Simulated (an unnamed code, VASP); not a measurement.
# Te2Mo: VASP beside the unnamed code, part 2 of 2

One calculation is typed for both programs; each brings its own data sets. How far apart do they land? The cell is taken from a series of runs on this material, whose earlier steps may have relaxed, scaled, displaced or heated it; both programs get it as it stands.

VASP 6.6.1 and the unnamed code.

So far: Starting point; the unnamed code: G0W0 gap, PBE.

**3. VASP: G0W0 gap, PBE**

Level of this step: G0W0 on PBE, no spin polarisation; plane waves and PAW (Te_GW, Mo_sv_GW) (VASP).

The same cell, functional and mesh now go to VASP, with its own data sets.

Lines of VASP's logs that name or quote its potential files are left out.

The run reads the wave functions of an earlier VASP run, which isn't shown here.

The input, INCAR:

```
SYSTEM = Te2Mo
PREC = Accurate
ENCUT = 370
ISMEAR = 0
SIGMA = 0.01
LREAL = .FALSE.
GGA = PE
NBANDS = 496
LASPH = .TRUE.
ALGO = EVGW0
NELMGW = 1
ENCUTGW = 126
NOMEGA = 64
PRECFOCK = Fast
NBANDSGW = 48
LWAVE = .FALSE.
LCHARG = .FALSE.
```

The input, POSCAR:

```
Te2Mo
1.0
    3.4963747438      0.0000000000      0.0000000000
   -1.7481873719      3.0279493493      0.0000000000
    0.0000000000      0.0000000000     13.7017445786
Te Mo
4 2
Direct
    0.3333333333      0.6666666667      0.6173474744
    0.6666666667      0.3333333333      0.1173474744
    0.3333333333      0.6666666667      0.8826525256
    0.6666666667      0.3333333333      0.3826525256
    0.3333333333      0.6666666667      0.2500000000
    0.6666666667      0.3333333333      0.7500000000
```

The input, KPOINTS:

```
Automatic mesh
0
Gamma
6 6 2
0 0 0
```

Potentials, in the order of the species: Te_GW and Mo_sv_GW (PBE family, release 64).

Command:

```console
mpirun -np 16 vasp_std
```

Numbers of over 12 decimals in the logs are rounded to 6 here.

What it wrote:

```text
[banner, memory and clock lines left out]
running   16 mpi-ranks, on    1 nodes
 distrk:  each k-point on   16 cores,    1 groups
 distr:  one band on    1 cores,   16 groups

 POSCAR found type information on POSCAR TeMo
 POSCAR found :  2 types and       6 ions
|                                                                             |
|           W    W    AA    RRRRR   N    N  II  N    N   GGGG   !!!           |
|           W    W   A  A   R    R  NN   N  II  NN   N  G    G  !!!           |
|           W    W  A    A  R    R  N N  N  II  N N  N  G       !!!           |
|           W WW W  AAAAAA  RRRRR   N  N N  II  N  N N  G  GGG   !            |
|           WW  WW  A    A  R   R   N   NN  II  N   NN  G    G                |
|           W    W  A    A  R    R  N    N  II  N    N   GGGG   !!!           |
|                                                                             |
|     For optimal performance we recommend to set                             |
|       NCORE = 2 up to number-of-cores-per-socket                            |
|     NCORE specifies how many cores store one orbital (NPAR=cpu/NCORE).      |
|     This setting can greatly improve the performance of VASP for DFT.       |
|     The default, NCORE=1 might be grossly inefficient on modern             |
|     multi-core architectures or massively parallel machines. Do your [...]  |
|     Unfortunately you need to use the default for GW and RPA                |
|     calculations (for HF NCORE is supported but not extensively tested      |
|     yet).                                                                   |
|                                                                             |

|                                                                             |
|           W    W    AA    RRRRR   N    N  II  N    N   GGGG   !!!           |
|           W    W   A  A   R    R  NN   N  II  NN   N  G    G  !!!           |
|           W    W  A    A  R    R  N N  N  II  N N  N  G       !!!           |
|           W WW W  AAAAAA  RRRRR   N  N N  II  N  N N  G  GGG   !            |
|           WW  WW  A    A  R   R   N   NN  II  N   NN  G    G                |
|           W    W  A    A  R    R  N    N  II  N    N   GGGG   !!!           |
|                                                                             |
|     The default for ENCUTGWSOFT is different in this version of VASP.       |
|     please manually set ENCUTGWSOFT =126 in the INCAR file.                 |
|                                                                             |

 LDA part: xc-table for (Slater+PW92), standard interpolation
 found WAVECAR, reading the header
 POSCAR, INCAR and KPOINTS ok, starting setup
 FFT: planning ... GRIDC
 FFT: planning ... GRID_SOFT
 FFT: planning ... GRID
 reading WAVECAR
 the WAVECAR file was read successfully
 initial charge from wavefunction

 The Fermi energy was updated, please check that it is located mid-gap
 values below the HOMO (VB) or above the LUMO (CB) will cause erroneous energies
 E-fermi :   8.9527

 calculate exact exchange contribution
 the WAVEDER file was read successfully
|                                                                             |
|           W    W    AA    RRRRR   N    N  II  N    N   GGGG   !!!           |
|           W    W   A  A   R    R  NN   N  II  NN   N  G    G  !!!           |
|           W    W  A    A  R    R  N N  N  II  N N  N  G       !!!           |
|           W WW W  AAAAAA  RRRRR   N  N N  II  N  N N  G  GGG   !            |
|           WW  WW  A    A  R   R   N   NN  II  N   NN  G    G                |
|           W    W  A    A  R    R  N    N  II  N    N   GGGG   !!!           |
|                                                                             |
|     Automatic setting of frequency mesh for GW failed. Frequency mesh       |
|     properly not suitable for determining QP energies. Consider             |
|     increasing number of kpoints.                                           |
|                                                                             |

energies w=
    0.000    0.000    0.669    0.000    1.336    0.000    2.001    0.000
    2.661    0.000    3.316    0.000    3.964    0.000    4.605    0.000
    5.237    0.000    5.862    0.000    6.478    0.000    7.085    0.000
    7.685    0.000    8.276    0.000    8.859    0.000    9.436    0.000
   10.007    0.000   10.573    0.000   11.134    0.000   11.692    0.000
   12.248    0.000   12.803    0.000   13.357    0.000   13.913    0.000
   14.472    0.000   15.035    0.000   15.603    0.000   16.178    0.000
   16.763    0.000   17.357    0.000   17.965    0.000   18.588    0.000
   19.227    0.000   19.887    0.000   20.569    0.000   21.277    0.000
   22.015    0.000   22.787    0.000   23.597    0.000   24.450    0.000
   25.354    0.000   26.315    0.000   27.341    0.000   28.443    0.000
   29.631    0.000   30.920    0.000   32.327    0.000   33.871    0.000
   35.578    0.000   37.478    0.000   39.610    0.000   42.023    0.000
   44.781    0.000   47.966    0.000   51.690    0.000   56.104    0.000
   61.422    0.000   67.954    0.000   76.166    0.000   86.794    0.000
  101.073    0.000  121.247    0.000  151.858    0.000  203.714    0.000
 responsefunction array rank=     496
 LDA part: xc-table for (Slater+PW92), standard interpolation

 allocating   4 responsefunctions rank=   496
 shmem allocating  64 responsefunctions rank=   496
 response function shared by NCSHMEM nodes    1
 Doing            4  frequencies on each core in blocks of           64
NQ=   1    0.0000    0.0000    0.0000,
|.........|.........|.........|.........|.........|.........|.........|.........
 performed       2426000 updates of chi_q(r,r)
 total number of BLAS operations       4160.99 Gflops
NQ=   2    0.1667    0.0000    0.0000,
|.........|.........|.........|.........|.........|.........|.........|.........
 performed       7042000 updates of chi_q(r,r)
 total number of BLAS operations      12078.31 Gflops
NQ=   3    0.3333    0.0000    0.0000,
|.........|.........|.........|.........|.........|.........|.........|.........
 performed      11658000 updates of chi_q(r,r)
 total number of BLAS operations      20098.56 Gflops
NQ=   4    0.5000    0.0000    0.0000,
|.........|.........|.........|.........|.........|.........|.........|.........
 performed      15036000 updates of chi_q(r,r)
 total number of BLAS operations      25968.07 Gflops
NQ=   5    0.1667    0.1667    0.0000,
|.........|.........|.........|.........|.........|.........|.........|.........
 performed      19652000 updates of chi_q(r,r)
 total number of BLAS operations      33953.93 Gflops
NQ=   6    0.3333    0.1667    0.0000,
|.........|.........|.........|.........|.........|.........|.........|.........
 performed      24840000 updates of chi_q(r,r)
 total number of BLAS operations      43200.42 Gflops
NQ=   7    0.3333    0.3333    0.0000,
|.........|.........|.........|.........|.........|.........|.........|.........
 performed      27742000 updates of chi_q(r,r)
 total number of BLAS operations      48483.57 Gflops
NQ=   8    0.0000    0.0000    0.5000,
|.........|.........|.........|.........|.........|.........|.........|.........
 performed      30168000 updates of chi_q(r,r)
 total number of BLAS operations      53220.42 Gflops
NQ=   9    0.1667    0.0000    0.5000,
|.........|.........|.........|.........|.........|.........|.........|.........
 performed      34784000 updates of chi_q(r,r)
 total number of BLAS operations      60967.66 Gflops
NQ=  10    0.3333    0.0000    0.5000,
|.........|.........|.........|.........|.........|.........|.........|.........
 performed      39400000 updates of chi_q(r,r)
 total number of BLAS operations      68987.90 Gflops
NQ=  11    0.5000    0.0000    0.5000,
|.........|.........|.........|.........|.........|.........|.........|.........
 performed      42778000 updates of chi_q(r,r)
 total number of BLAS operations      74807.14 Gflops
NQ=  12    0.1667    0.1667    0.5000,
|.........|.........|.........|.........|.........|.........|.........|.........
 performed      47394000 updates of chi_q(r,r)
 total number of BLAS operations      82758.69 Gflops
NQ=  13    0.3333    0.1667    0.5000,
|.........|.........|.........|.........|.........|.........|.........|.........
 performed      52582000 updates of chi_q(r,r)
 total number of BLAS operations      91926.98 Gflops
NQ=  14    0.3333    0.3333    0.5000,
|.........|.........|.........|.........|.........|.........|.........|.........
 performed      55484000 updates of chi_q(r,r)
 total number of BLAS operations      96755.20 Gflops
 resolving degeneracies of screened two electron integrals

 calculate QP shifts <psi_nk| G(iteration)W_0 |psi_nk>: iteration 1
 entering main loop
```

From OUTCAR (step 3):

```text
ion  position               nearest neighbor table
   1  0.333  0.667  0.617-   6 2.72   6 2.72   6 2.72   3 3.64
   2  0.667  0.333  0.117-   5 2.72   5 2.72   5 2.72   4 3.64
   3  0.333  0.667  0.883-   6 2.72   6 2.72   6 2.72   1 3.64
   4  0.667  0.333  0.383-   5 2.72   5 2.72   5 2.72   2 3.64
   5  0.333  0.667  0.250-   2 2.72   4 2.72   2 2.72   4 2.72   2 2.72   4 2.72
   6  0.667  0.333  0.750-   1 2.72   3 2.72   1 2.72   3 2.72   1 2.72   3 2.72

  LATTYP: Found a hexagonal cell.
 ALAT       =     3.4963747438
 C/A-ratio  =     3.9188432541

 Subroutine GETGRP returns: Found 24 space group operations
 (whereof 12 operations were pure point group operations)

The static configuration has the point symmetry D_3d.
 The point group associated with its full space group is D_6h.

 Found     14 irreducible k-points:

   k-points           NKPTS =     14   k-points in BZ     NKDIM =     72   number of bands    NBANDS=    496

   dimension x,y,z NGX =    24 NGY =   24 NGZ =   90
   dimension x,y,z NGXF=    48 NGYF=   48 NGZF=  180

   ENCUT  =  370.0 eV  27.19 Ry    5.21 a.u.   5.48  5.48 21.49*2*pi/ulx,y,z

   NELECT =      52.0000    total number of electrons

  energy-cutoff  :      370.00
  volume of cell :      145.06
      direct lattice vectors                 reciprocal lattice vectors
     3.496374744  0.000000000  0.000000000     0.286010532  0.165128258  0.000000000
    -1.748187372  3.027949349  0.000000000     0.000000000  0.330256515  0.000000000
     0.000000000  0.000000000 13.701744579     0.000000000  0.000000000  0.072983407

 k-points in reciprocal lattice and weights: Automatic mesh
   0.00000000  0.00000000  0.00000000       0.014
   0.16666667  0.00000000  0.00000000       0.083
   0.33333333  0.00000000  0.00000000       0.083
   0.50000000  0.00000000  0.00000000       0.042
   0.16666667  0.16666667  0.00000000       0.083
   0.33333333  0.16666667  0.00000000       0.167
   0.33333333  0.33333333  0.00000000       0.028
   0.00000000  0.00000000  0.50000000       0.014
   0.16666667  0.00000000  0.50000000       0.083
[...]
0.33333333  0.16666667  0.50000000       0.167
   0.33333333  0.33333333  0.50000000       0.028

 E-fermi :   8.9527

 QP shifts <psi_nk| G(iteration)W_0 |psi_nk>: iteration 1
 for sc-GW calculations column KS-energies equals QP-energies in previous step
 and V_xc(KS)=  KS-energies - (<T + V_ion + V_H > + <T+V_H+V_ion>^1  + <V_x>^1)
 k-point   1 :       0.0000    0.0000    0.0000
  band No.  KS-energies  QP-energies   sigma(KS)   V_xc(KS)     V^pw_x(r,r')   Z            occupation Imag(sigma)
    ...
     23       7.5854       7.6174     -15.7726     -15.8161     -16.6424       0.7357       2.0000       0.1569
     24       7.5854       7.6174     -15.7726     -15.8161     -16.6424       0.7357       2.0000       0.1569
     25       8.4187       7.9937     -11.8892     -11.3403     -12.7177       0.7744       2.0000       0.1308
     26       8.5968       8.6353     -15.2750     -15.3274     -15.5531       0.7340       2.0000       0.1000
     27      11.4681      11.6588     -12.5153     -12.7667      -8.6141       0.7584       0.0000      -0.2539
     28      11.4681      11.6588     -12.5153     -12.7667      -8.6141       0.7584       0.0000      -0.2539
     29      11.6498      11.8251     -12.3762     -12.6067      -8.3880       0.7606       0.0000      -0.2671
     30      11.6498      11.8251     -12.3762     -12.6067      -8.3880       0.7606       0.0000      -0.2671
    ...

 k-point   2 :       0.1667    0.0000    0.0000
  band No.  KS-energies  QP-energies   sigma(KS)   V_xc(KS)     V^pw_x(r,r')   Z            occupation Imag(sigma)
    ...
     23       7.3345       7.0772     -13.2771     -12.9363     -14.3700       0.7549       2.0000       0.1695
     24       7.4904       7.4966     -14.9584     -14.9670     -15.9120       0.7298       2.0000       0.1830
     25       8.0991       8.0962     -14.8759     -14.8720     -15.4865       0.7348       2.0000       0.1344
     26       8.3311       7.9374     -11.9070     -11.3972     -12.7321       0.7723       2.0000       0.1295
     27      10.3771      10.6282     -13.3118     -13.6476      -9.5009       0.7479       0.0000      -0.2337
     28      10.6512      10.9037     -13.6424     -13.9817      -9.6702       0.7440       0.0000      -0.2609
     29      10.6592      10.9973     -13.6332     -14.0822      -9.7645       0.7532       0.0000      -0.2240
     30      10.8988      11.0765     -12.9533     -13.1895      -9.1330       0.7524       0.0000      -0.2542
    ...

 k-point   3 :       0.3333    0.0000    0.0000
  band No.  KS-energies  QP-energies   sigma(KS)   V_xc(KS)     V^pw_x(r,r')   Z            occupation Imag(sigma)
    ...
     23       7.2261       6.9187     -12.9250     -12.5167     -14.1928       0.7530       2.0000       0.1861
     24       7.4702       7.4186     -14.4457     -14.3756     -15.4200       0.7348       2.0000       0.1814
     25       7.6813       7.4803     -13.5646     -13.2955     -14.6133       0.7472       2.0000       0.1705
     26       7.8833       7.7482     -14.1470     -13.9657     -15.0284       0.7447       2.0000       0.1553
     27       9.6568      10.0191     -14.8158     -15.3124     -11.0390       0.7296       0.0000      -0.2107
     28      10.0337      10.3636     -14.7868     -15.2372     -11.0743       0.7323       0.0000      -0.2205
     29      10.3047      10.6519     -14.9080     -15.3831     -10.8122       0.7309       0.0000      -0.2607
     30      10.3415      10.6431     -14.5426     -14.9524     -10.7261       0.7361       0.0000      -0.2396
    ...

 k-point   4 :       0.5000    0.0000    0.0000
  band No.  KS-energies  QP-energies   sigma(KS)   V_xc(KS)     V^pw_x(r,r')   Z            occupation Imag(sigma)
    ...
     23       7.4923       7.2217     -12.6905     -12.3319     -13.6421       0.7545       2.0000       0.1645
     24       7.5641       7.4536     -13.9580     -13.8089     -14.8630       0.7410       2.0000       0.1678
     25       7.9390       7.5877     -12.1392     -11.6801     -13.0635       0.7651       2.0000       0.1472
     26       8.3373       8.0409     -12.6975     -12.3094     -13.4313       0.7635       2.0000       0.1275
     27       9.8649      10.3684     -16.7949     -17.5014     -12.8753       0.7127       0.0000      -0.2328
     28       9.9371      10.4171     -16.4864     -17.1575     -12.5115       0.7153       0.0000      -0.2393
     29      10.0037      10.4387     -15.7194     -16.3233     -11.5722       0.7204       0.0000      -0.2551
     30      10.4178      10.8683     -16.3098     -16.9386     -11.8415       0.7165       0.0000      -0.3037
    ...

[... 4 further parts left out ...]
```

**4. Comparison**

Known differences besides the potentials themselves: fixed occupations in the unnamed code, narrow Gaussian smearing in VASP; the data sets hold 92 valence electrons in the unnamed code (on its default PAW (the set named soft_2) files) and 52 in VASP; the cutoff is 420 eV in the unnamed code and 370 eV in VASP; the unnamed code integrates over frequency by contour deformation, VASP on a grid of NOMEGA points; the unnamed code's G0W0 levels solve the quasiparticle equation, VASP's are linearised. Total energies have different zeros and are not compared.

The two programs side by side:

```
                   quantity  unnamed  VASP  difference
  G0W0 gap on the mesh (eV)    0.88  0.93       -0.06
Kohn-Sham gap under it (eV)    0.72  0.71       +0.01
```

VASP's log warns that its frequency grid doesn't suit quasiparticle energies on this mesh.

**5. What came out**

```yaml
difference_in_g0w0_gap_on_the_mesh_g0w0_gap_pbe: -0.058 eV
```

What this shows: The difference in G0W0 gap on the mesh is -0.058 eV (G0W0 gap, PBE). The data sets hold unlike numbers of valence electrons (92 in the unnamed code and 52 in VASP), so part of the differences comes from the potentials. How closely two codes agree says nothing of how well the functional describes the real material.

**Correction: the frequency grid was too coarse**

The log of VASP's run of step 3 flags a fault:

```text
 -----------------------------------------------------------------------------
|                                                                             |
|           W    W    AA    RRRRR   N    N  II  N    N   GGGG   !!!           |
|           W    W   A  A   R    R  NN   N  II  NN   N  G    G  !!!           |
|           W    W  A    A  R    R  N N  N  II  N N  N  G       !!!           |
|           W WW W  AAAAAA  RRRRR   N  N N  II  N  N N  G  GGG   !            |
|           WW  WW  A    A  R   R   N   NN  II  N   NN  G    G                |
|           W    W  A    A  R    R  N    N  II  N    N   GGGG   !!!           |
|                                                                             |
|     Automatic setting of frequency mesh for GW failed. Frequency mesh       |
|     properly not suitable for determining QP energies. Consider             |
|     increasing number of kpoints.                                           |
|                                                                             |
 -----------------------------------------------------------------------------
```

NOMEGA = 64 has to cover frequencies up to 204 eV, and near 10 eV its points are 0.57 eV apart. Its first step, 0.67 eV, is too large beside a starting gap of 0.71 eV. The warning suggests more k points, but the grid itself can be refined on the same mesh. Unless CSHIFT is set, fewer frequencies also mean a wider broadening of the response, and a wide broadening shifts the quasiparticle levels.

The cure is more frequencies, with the end of the grid's dense part (OMEGAMAX) set by hand. CSHIFT is fixed as well, or the broadening would change with every grid. After a fresh ground state and empty bands, the GW step runs with these changes:

```diff
-NOMEGA = 64
+NOMEGA = 384
+MAXMEM = 1400
+OMEGAMAX = 30
+CSHIFT = 0.2
```

MAXMEM only caps each rank's memory. Started by `mpirun -np 31 vasp_std`, it gives these band edges in OUTCAR:

```text
 k-point   1 :       0.0000    0.0000    0.0000
  band No.  KS-energies  QP-energies   sigma(KS)   V_xc(KS)     V^pw_x(r,r')   Z            occupation Imag(sigma)
    ...
     26       8.5968       8.6519     -15.2513     -15.3274     -15.5531       0.7229       2.0000       0.0137
    ...
 k-point   5 :       0.1667    0.1667    0.0000
  band No.  KS-energies  QP-energies   sigma(KS)   V_xc(KS)     V^pw_x(r,r')   Z            occupation Imag(sigma)
    ...
     27       9.3085       9.5131     -13.6243     -13.9033     -10.2167       0.7333       0.0000      -0.0401
```

One finer run alone wouldn't show convergence, so it is part of a series:

| run | NOMEGA | OMEGAMAX (eV) | CSHIFT (eV) | spacing near 10 eV (eV) | grid warning | gap (eV) |
| --- | --- | --- | --- | --- | --- | --- |
| first run | 64 | default | default | 0.57 | yes | 0.935 |
| the same again | 64 | default | default | 0.57 | yes | 0.935 |
| test | 192 | 30 | 0.4 | 0.27 | no | 0.874 |
| test | 192 | 30 | 0.2 | 0.27 | no | 0.864 |
| rerun | 384 | 30 | 0.2 | 0.15 | no | 0.861 |

Doubling the grid from 192 to 384 points moves the gap by 2 meV, and the warning is gone. Halving the broadening from 0.4 to 0.2 eV moves it by 11 meV. That leaves about 0.02 eV of doubt from the frequency integration. Differences are taken before rounding. The first run was on 16 MPI ranks of AMD EPYC 7R43 (Zen 3), shared host. The new runs used another build of VASP 6.6.1, on 31 MPI ranks of AMD EPYC (Zen 4) in a virtual machine, shared host.

The quasiparticle gap on this mesh is 0.86 eV, not 0.93 eV: the first grid put it 0.07 eV (9 %) too high. The GW correction to the starting gap is +0.15 eV in place of +0.22 eV. The smallest direct gap goes from 1.22 to 1.14 eV. Anything else that rests on VASP's first quasiparticle levels still carries the first grid's error. The reruns keep the bands, response cutoff and k mesh of the first, so they say nothing about convergence in those.

Beside the unnamed code, whose run is unchanged:

| quantity (eV) | unnamed code | VASP, first | VASP, rerun | difference, first | difference, rerun |
| --- | --- | --- | --- | --- | --- |
| G0W0 gap | 0.88 | 0.93 | 0.86 | -0.06 | +0.02 |

The two programs' G0W0 gaps were 0.06 eV apart, and now are 0.02 eV apart. Most of the first difference came from VASP's frequency grid.

[Lines on the potential files, build, host, timing and source positions are cut from VASP's logs without a mark.]

[Logs are printed without paths, hosts, clocks, repeated set-up lines and the standing remarks that a program may print on its own settings, such as how far it seeks lower states.]

[Hosts, paths, dates, database ids (printed as entryN), source tags and the programs' standing remarks are cut or masked in the printed files.]
